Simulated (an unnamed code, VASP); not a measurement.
**Two plane-wave programs on BeB**

INCAR

```
SYSTEM = BeB
PREC = Accurate
ENCUT = 600
EDIFF = 1E-7
ISMEAR = 0
SIGMA = 0.1
LREAL = .FALSE.
LASPH = .TRUE.
NELM = 80
ALGO = Normal
ISIF = 3
LWAVE = .FALSE.
LCHARG = .FALSE.
GGA = PE
IBRION = 2
NSW = 100
EDIFFG = -0.01
```

File KPOINTS:

```
regular mesh
0
G
  18 18 4
  0 0 0
```

POSCAR

```
BeB
1.0
    2.2696558697      0.0000000000      0.0000000000
   -1.1348279348      1.9655796410      0.0000000000
    0.0000000000      0.0000000000      9.4937701276
Be B
3 3
Direct
    0.0000000000      0.0000000000      0.6654350563
    0.0000000000      0.0000000000      0.0000000000
    0.0000000000      0.0000000000      0.3345649437
    0.3333333333      0.6666666667      0.8337550729
    0.3333333333      0.6666666667      0.1662449271
    0.6666666667      0.3333333333      0.5000000000
```

Input for the unnamed code:

```yaml
crystal:
  lattice:
    - [2.2696558697, 0.0, 0.0]
    - [-1.1348279348, 1.965579641, 0.0]
    - [0.0, 0.0, 9.4937701276]
  atoms:
    - { symbol: Be, position: [0.0, 0.0, 0.6654350563] }
    - { symbol: Be, position: [0.0, 0.0, 0.0] }
    - { symbol: Be, position: [0.0, 0.0, 0.3345649437] }
    - { symbol: B, position: [0.3333333333, 0.6666666667, 0.8337550729] }
    - { symbol: B, position: [0.3333333333, 0.6666666667, 0.1662449271] }
    - { symbol: B, position: [0.6666666667, 0.3333333333, 0.5] }
basis:
  ecutwfc: 420
kpoints:
  mp_grid: { grid: [18, 18, 4] }
hamiltonian:
  xc: pbe
scf:
  occupations: { method: gaussian, width: 0.1 }
output:
  forces: true
  stress: true
  eigenvalues: true
relax:
  adjacent_minimum: "off"
  f_tol: 0.01
  max_steps: 80
  cell: { stress_tol: 0.05 }
```

Alike in both runs: task relaxation of cell and atoms; functional PBE; k mesh 18 × 18 × 4; occupations gaussian, width 0.1 eV; no spin polarisation.

```csv
,VASP,unnamed code
version,VASP 6.6.1,unnamed code
potentials or method,"VASP PAW PBE potentials, release 64 (Be, B)","scalar-relativistic, plane waves, PAW"
plane-wave cutoff (eV),600,420
valence electrons in the cell,15,15
```

The unnamed code gave:

| Item | Value |
| --- | --- |
| gap on the k mesh at the Fermi level, each at its own relaxed structure (eV) | none |
| relaxed volume (Å³/atom) | 7.07 |
| relaxed length of the cell vector where the two differ most in proportion (Å) | 9.469 |

**Question.** Estimate VASP's values.

**Answer.** gap on the k mesh at the Fermi level, each at its own relaxed structure (eV): none; relaxed volume (Å³/atom): 7.07; relaxed length of the cell vector where the two differ most in proportion (Å): 9.473.

A gap of «none» marks a metal or a gap that the smearing closes.

Noted on VASP's run: too few bands were computed for a metal, which may touch its energy and stress.

How long it took:

- unnamed code: 18 s of wall time on 1 thread of an Intel Xeon Platinum 8488C (Sapphire Rapids), started by `dft run input.yaml --threads 1 --pin off --max-ram 2048MiB --backend cpu --events-out ev --progress --plain --runs-dir out`.

Each time is that of a single run on a shared host, so it is rough. The unnamed code's time covers its whole relaxation, of 4 steps. The unnamed code was a development build.

Refining the calculation:

The output of the VASP run above holds a warning:

```
Your highest band is occupied at some k-points! Unless you are
performing a calculation for an insulator or semiconductor, without
unoccupied bands, you have included TOO FEW BANDS!! Please increase
the parameter NBANDS in file INCAR to ensure that the highest band
is unoccupied at all k-points. It is always recommended to include
a few unoccupied bands to accelerate the convergence of
molecular-dynamics runs (even for insulators or semiconductors),
since the presence of unoccupied bands improves wavefunction
prediction and helps to suppress 'band-crossings'.
```

With 11 bands the highest one wasn't always empty. A run without an empty band can't tell whether further states should be occupied, and if they should, its results are off.

The run was repeated with this line in the INCAR, and nothing else changed:

```
NBANDS = 17
```

The warning no longer appears.

|  | first run | second run |
| --- | --- | --- |
| relaxed volume per atom (Å³) | 7.07 | 7.07 |
| relaxed length of the third cell vector (Å) | 9.473 | 9.473 |

Here the values hardly move, which could only be known by checking.

Both runs used VASP 6.6.1, the later one in a build with local bug fixes.
